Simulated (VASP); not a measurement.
# MgSnO2 (P1) in VASP: relaxation of cell and atoms with PBE

Aim: the relaxation of cell and atoms of MgSnO2 with PBE.

Program: VASP 6.6.1. These are calculated values, not measurements. Logs are shortened: lines on timing, memory, paths and dates and some standing lists are left out, and cuts for length are marked.

**1. The crystal as given**

The typed cell holds 8 atoms: a = 5.508 Å, b = 5.455 Å, c = 5.512 Å, α = 113.60°, β = 117.24°, γ = 88.65°.

The cell was built by a generator and needn't be a form met in nature.

**2. Relaxation of cell and atoms, PBE**

Input file INCAR:

```
ALGO = Fast
EDIFF = 1E-5
EDIFFG = -0.03
ENCUT = 520
GGA = PE
IBRION = 2
ISIF = 3
ISMEAR = 0
ISYM = 0
LASPH = True
LCHARG = False
LREAL = Auto
LWAVE = False
NELM = 80
NSW = 110
PREC = Normal
SIGMA = 0.05
```

Input file KPOINTS:

```
k-points
0
Gamma
  4 4 4
```

Input file POSCAR:

```
MgSnO2
1.0
    3.9402562500     -3.8482841000     -0.0586843600
    3.9027894900      3.8096453700      0.1221847400
   -3.3414084600      0.1226514400      4.3815676000
Mg Sn O
2 2 4
Direct
    0.5304249300      0.4650217100      0.2471758600
    0.4571194200      0.5469241900      0.7546404500
    0.8749026300      0.1363591300      0.7351481600
    0.1407360800      0.8680770100      0.2809665900
    0.2096386600      0.4980879100      0.8889563900
    0.4723074100      0.7856721600      0.5823965900
    0.5110405900      0.2010050300      0.4016619800
    0.7485779600      0.4237844800      0.0401044100
```

Potentials or basis: VASP PAW PBE potentials, release 64 (Mg, Sn_d, O).

Run with:

```console
$ cat potpaw_PBE.64/Mg/POTCAR potpaw_PBE.64/Sn_d/POTCAR potpaw_PBE.64/O/POTCAR > POTCAR
$ mpirun -np 1 vasp_std > vasp.out
```

OUTCAR:

```text
EDIFF = 1E-5
   EDIFFG = -0.03
   ENCUT = 520
   GGA = PE
   IBRION = 2
   ISIF = 3
   ISMEAR = 0
   ISYM = 0
   LASPH = True
   LREAL = Auto
   NELM = 80
   NSW = 110
   PREC = Normal

 ion  position               nearest neighbor table
   1  0.530  0.465  0.247-   8 1.96   7 1.97   5 2.03   6 2.12   2 2.77   2 2.87   4 3.05   3 3.34
                             3 3.47   3 3.62
   2  0.457  0.547  0.755-   5 1.89   6 1.92   8 2.00   7 2.24   1 2.77   1 2.87   3 3.18   4 3.45
                             4 3.46   4 3.50
   3  0.875  0.136  0.735-   7 2.15   8 2.16   5 2.33   6 2.55   2 3.18   4 3.30   1 3.34   1 3.47
                             4 3.57   4 3.58   1 3.62   4 3.71
   4  0.141  0.868  0.281-   6 2.02   7 2.42   5 2.47   8 2.71   1 3.05   3 3.30   2 3.45   2 3.46
                             2 3.50   3 3.57   3 3.58   3 3.71
   5  0.210  0.498  0.889-   2 1.89   1 2.03   3 2.33   4 2.47
   6  0.472  0.786  0.582-   2 1.92   4 2.02   1 2.12   3 2.55
   7  0.511  0.201  0.402-   1 1.97   3 2.15   2 2.24   4 2.42
   8  0.749  0.424  0.040-   1 1.96   2 2.00   3 2.16   4 2.71

IMPORTANT INFORMATION: All symmetrisations will be switched off!
NOSYMM: (Re-)initialisation of all symmetry stuff for point group C_1.

----------------------------------------------------------------------------------------

                                     Primitive cell

  volume of cell :     132.3155

  direct lattice vectors                    reciprocal lattice vectors
     3.940256250 -3.848284100 -0.058684360     0.126041377 -0.132324634  0.099823983
     3.902789490  3.809645370  0.122184740     0.127379743  0.128997780  0.093529537
    -3.341408460  0.122651440  4.381567600    -0.001863991 -0.005369527  0.226957636

  length of vectors
     5.508026297  5.455281181  5.511641181     0.208233198  0.203994609  0.227028797

  position of ions in fractional coordinates (direct lattice)
     0.530424930  0.465021710  0.247175860
     0.457119420  0.546924190  0.754640450
     0.874902630  0.136359130  0.735148160
     0.140736080  0.868077010  0.280966590
     0.209638660  0.498087910  0.888956390
     0.472307410  0.785672160  0.582396590
     0.511040590  0.201005030  0.401661980
     0.748577960  0.423784480  0.040104410

  ion indices of the primitive-cell ions
   primitive index   ion index
                 1           1
                 2           2
                 3           3
                 4           4
                 5           5
                 6           6
                 7           7
                 8           8

----------------------------------------------------------------------------------------

 KPOINTS: k-points
[... 91 lines left out ...]
  Thomas-Fermi vector in A             =   2.364036
   LORBIT       =      0    0 simple, 1 ext, 2 COOP (PROOUT), +10 PAW based schemes
   GGA     = PE    functional components
   LHFCALC =     F    Hartree Fock is set to
   AEXX    =    0.0000 exact exchange contribution
   IVDW    =     0    specifies the selected vdW correction
   LEPSILON=     F    determine dielectric tensor
   LRPA    =     F    only Hartree local field effects (RPA)
 conjugate gradient relaxation of ions
 non-spin polarized calculation
 RMM-DIIS sequential band-by-band and
 Gauss-broadening in eV      SIGMA  =   0.05
  energy-cutoff  :      520.00
  volume of cell :      132.32
 maximum number of plane-waves:      3592
   NGX = 21   NGY = 21   NGZ = 21

--------------------------------------- Ionic step        1  -------------------------------------------

 number of electron      56.0000003 magnetization

 Free energy of the ion-electron system (eV)
  ---------------------------------------------------
  ext. energy  EPLUGINS =         0.00000000
  ---------------------------------------------------
  free energy    TOTEN  =       -44.54860572 eV

  energy without entropy =      -44.54860572  energy(sigma->0) =      -44.54860572

------------------------ aborting loop because EDIFF is reached ----------------------------------------

  FORCE on cell =-STRESS in cart. coord.  units (eV):
  Direction    XX          YY          ZZ          XY          YZ          ZX
  --------------------------------------------------------------------------------------
  -------------------------------------------------------------------------------------
  Total        0.6093906      0.1284459     -0.6724746      0.3469427     -3.0541341     -1.1027762
  in kB        7.3789659      1.5553203     -8.1428347      4.2010471    -36.9817827    -13.3532538
  external PRESSURE =       0.2638171 kB  Pullay stress =       0.0000000 kB
[... 107 lines left out ...]
  FREE ENERGIE OF THE ION-ELECTRON SYSTEM (eV)
  ---------------------------------------------------
  free  energy   TOTEN  =       -44.9157080072 eV

  energy  without entropy=      -44.9157080072  energy(sigma->0) =      -44.91570801

[... ionic steps 4 to 19 ...]

--------------------------------------- Ionic step       20  -------------------------------------------

 number of electron      56.0000014 magnetization

------------------------ aborting loop because EDIFF is reached ----------------------------------------
[... 79 lines left out ...]
--------------------------------------- Ionic step       22  -------------------------------------------

 number of electron      56.0000010 magnetization

 Free energy of the ion-electron system (eV)
  ---------------------------------------------------
  ext. energy  EPLUGINS =         0.00000000
  ---------------------------------------------------
  free energy    TOTEN  =       -45.14373736 eV

  energy without entropy =      -45.14373736  energy(sigma->0) =      -45.14373736

 E-fermi :   4.4155     XC(G=0):  -9.3598

 val. band max:        4.1558594636   @ k =   0.0000   0.0000   0.0000
 cond. band min:       5.2413238371   @ k =   0.5000   0.5000   0.0000
 fundamental gap:      1.0854643734
 Fermi energy:         4.4155255835

 k-point     1 :       0.0000    0.0000    0.0000
  band No.  band energies     occupation
      1     -16.8993      2.00000
      2     -16.8774      2.00000
      3     -16.7991      2.00000
      4     -16.7617      2.00000
      5     -16.7180      2.00000
      6     -16.6958      2.00000
[... 853 lines left out ...]
     32       8.9165      0.00000
     33       9.2136      0.00000

 [... further k-points ...]
[... 5 lines left out ...]
  --------------------------------------------------------------------------------------
  -------------------------------------------------------------------------------------
  Total       -0.0551319     -0.0400371     -0.0446744      0.0029709     -0.0137638      0.0046058
  in kB       -0.6665373     -0.4840424     -0.5401067      0.0359179     -0.1664024      0.0556838
  external PRESSURE =      -0.5635621 kB  Pullay stress =       0.0000000 kB
[... 23 lines left out ...]
  FREE ENERGIE OF THE ION-ELECTRON SYSTEM (eV)
  ---------------------------------------------------
  free  energy   TOTEN  =       -45.1437373594 eV

  energy  without entropy=      -45.1437373594  energy(sigma->0) =      -45.14373736

 reached required accuracy - stopping structural energy minimisation
```

OSZICAR:

```text
N       E                     dE             d eps       ncg     rms          rms(c)
DAV:   1     0.657358474951E+03    0.65736E+03   -0.27338E+04  2434   0.214E+03
DAV:   2     0.659796108130E+02   -0.59138E+03   -0.57739E+03  2640   0.576E+02
DAV:   3    -0.467591689887E+02   -0.11274E+03   -0.10992E+03  2818   0.217E+02
[... 178 lines left out ...]
DAV:   1    -0.451443621527E+02   -0.97580E-03   -0.17716E-01  2913   0.319E+00    0.204E-01
RMM:   2    -0.451437871261E+02    0.57503E-03   -0.50140E-03  2796   0.550E-01    0.715E-02
RMM:   3    -0.451437466238E+02    0.40502E-04   -0.11384E-03  3038   0.280E-01    0.300E-02
RMM:   4    -0.451437374593E+02    0.91645E-05   -0.30616E-04  3203   0.133E-01    0.151E-02
RMM:   5    -0.451437373594E+02    0.99919E-07   -0.61476E-05  2705   0.551E-02
  22 F= -.45143737E+02 E0= -.45143737E+02  d E =-.353607E-03
```

It took 7 min on 1 thread of Intel Xeon 6975P-C (Granite Rapids), shared host; peak memory 0.24 GiB.

Results:

```yaml
Free_energy: -45.1437 eV
Relaxed_volume: 16.57 Å³/atom
Relaxed_cell: a = 5.446 Å, b = 5.450 Å, c = 5.568 Å, α = 115.03°, β = 115.36°, γ = 89.08°
Space_group_after_relaxing_to_0.05_Å: C2/c (No. 15)
Energy_gained_by_relaxing: 74.4 meV/atom
Ionic_steps: 22
Pressure_after_relaxing: -0.1 GPa
Largest_force_after_relaxing: 0.028 eV/Å
Band_gap_on_the_k_mesh: 1.09 eV, indirect (least direct gap 1.40 eV)
```

Forces on the atoms (eV/Å):
```
Mg  -0.002 -0.007  0.011
Mg   0.007 -0.013  0.002
Sn   0.003  0.023  0.008
Sn  -0.019 -0.017  0.000
O    0.022 -0.010  0.013
O   -0.017  0.009 -0.013
O    0.012  0.010 -0.009
O   -0.005  0.004 -0.013
```

The path:
```
step  energy change (eV)  largest force (eV/Å)  pressure (GPa)  volume (Å³)
   1              0.0000                1.7752            0.03       132.32
   2             -0.3489                0.8344           -0.87       132.31
   3             -0.3671                1.0824           -0.81       132.29
   4             -0.5001                0.5004            0.63       130.62
   5             -0.5065                0.5497            1.05       130.18
   6             -0.5562                0.4448           -0.50       132.00
   7             -0.5569                0.4899           -0.66       132.22
   8             -0.5801                0.1947            0.19       131.53
   9             -0.5808                0.2157            0.44       131.40
  10             -0.5883                0.1430           -0.09       132.18
  11             -0.5885                0.1601           -0.23       132.30
  12             -0.5919                0.0721            0.02       132.11
  13             -0.5922                0.0745            0.01       132.06
  14             -0.5922                0.0786            0.09       132.04
  15             -0.5934                0.0560           -0.08       132.22
  16             -0.5934                0.0586           -0.10       132.24
  17             -0.5942                0.0497            0.10       132.07
  18             -0.5942                0.0505            0.18       132.02
  19             -0.5947                0.0354            0.03       132.27
  20             -0.5948                0.0364            0.00       132.30
  21             -0.5948                0.0395            0.04       132.35
  22             -0.5951                0.0276           -0.06       132.52
```

Final structure:
```
Mg Sn O
1.0
     3.88143   -3.81954   -0.00030
     3.88440    3.82281    0.01683
    -3.33468    0.01054    4.45878
Mg Sn O
2 2 4
Direct
  0.53532 0.44655 0.24044
  0.44962 0.53378 0.74138
  0.85705 0.12800 0.74298
  0.13193 0.85603 0.24227
  0.21455 0.52246 0.92519
  0.46581 0.76726 0.55709
  0.52124 0.21232 0.42527
  0.76922 0.45854 0.05643
```

Levels at points of the mesh, in eV from the valence-band top:
```csv
k point,band 25,band 26,band 27,band 28,band 29,band 30,band 31,band 32
"(0.00, 0.00, 0.00)",-2.52,-2.35,-2.22,0.00,2.45,3.86,4.17,4.60
"(0.50, 0.00, 0.00)",-2.41,-2.28,-1.65,-0.28,1.73,1.81,4.56,4.96
"(0.00, 0.50, 0.00)",-2.40,-2.26,-1.65,-0.28,1.75,1.81,4.57,4.95
"(0.50, 0.50, 0.00)",-2.60,-2.31,-1.10,-0.31,1.09,3.14,3.21,4.40
"(0.00, 0.00, 0.50)",-2.40,-2.39,-1.60,-1.60,3.03,3.07,3.47,3.48
"(0.50, 0.00, 0.50)",-2.56,-2.33,-1.58,-0.84,2.82,3.22,4.00,4.51
"(0.00, 0.50, 0.50)",-2.57,-2.30,-1.59,-0.82,2.79,3.22,3.99,4.52
"(0.50, 0.50, 0.50)",-2.61,-2.59,-1.04,-1.03,3.73,3.77,3.83,3.84
```

Caveat: spin-orbit coupling is left out, which moves the levels of the heavy elements.

Checking the settings:

The output of the VASP run above holds a warning:

```
You have a (more or less) 'small supercell' and for smaller cells
it is recommended to use the reciprocal-space projection scheme!
The real-space optimization is not efficient for small cells and it
is also less accurate ...
Therefore, set LREAL=.FALSE. in the INCAR file.
```

LREAL = Auto evaluates the projectors on a real-space grid. That approximation is meant to save time in large cells, and LREAL = .FALSE. avoids its error.

The run was repeated with this line in the INCAR, and nothing else changed:

```
LREAL = .FALSE.
```

The warning no longer appears.

|  | first run | second run |
| --- | --- | --- |
| energy per atom, σ → 0 (eV) | -5.6430 | -5.6426 |
| relaxed volume per atom (Å³) | 16.57 | 16.57 |
| relaxed length of the first cell vector (Å) | 5.446 | 5.447 |
| relaxed length of the second cell vector (Å) | 5.450 | 5.450 |
| relaxed length of the third cell vector (Å) | 5.568 | 5.564 |
| gap on the k mesh (eV) | 1.09 | 1.09 |

Here the values hardly move, which could only be known by checking.

Both runs used VASP 6.6.1, the later one in a build with local bug fixes. The second took 8.0 min on one core of an Intel Xeon 6975P-C, on a shared host.
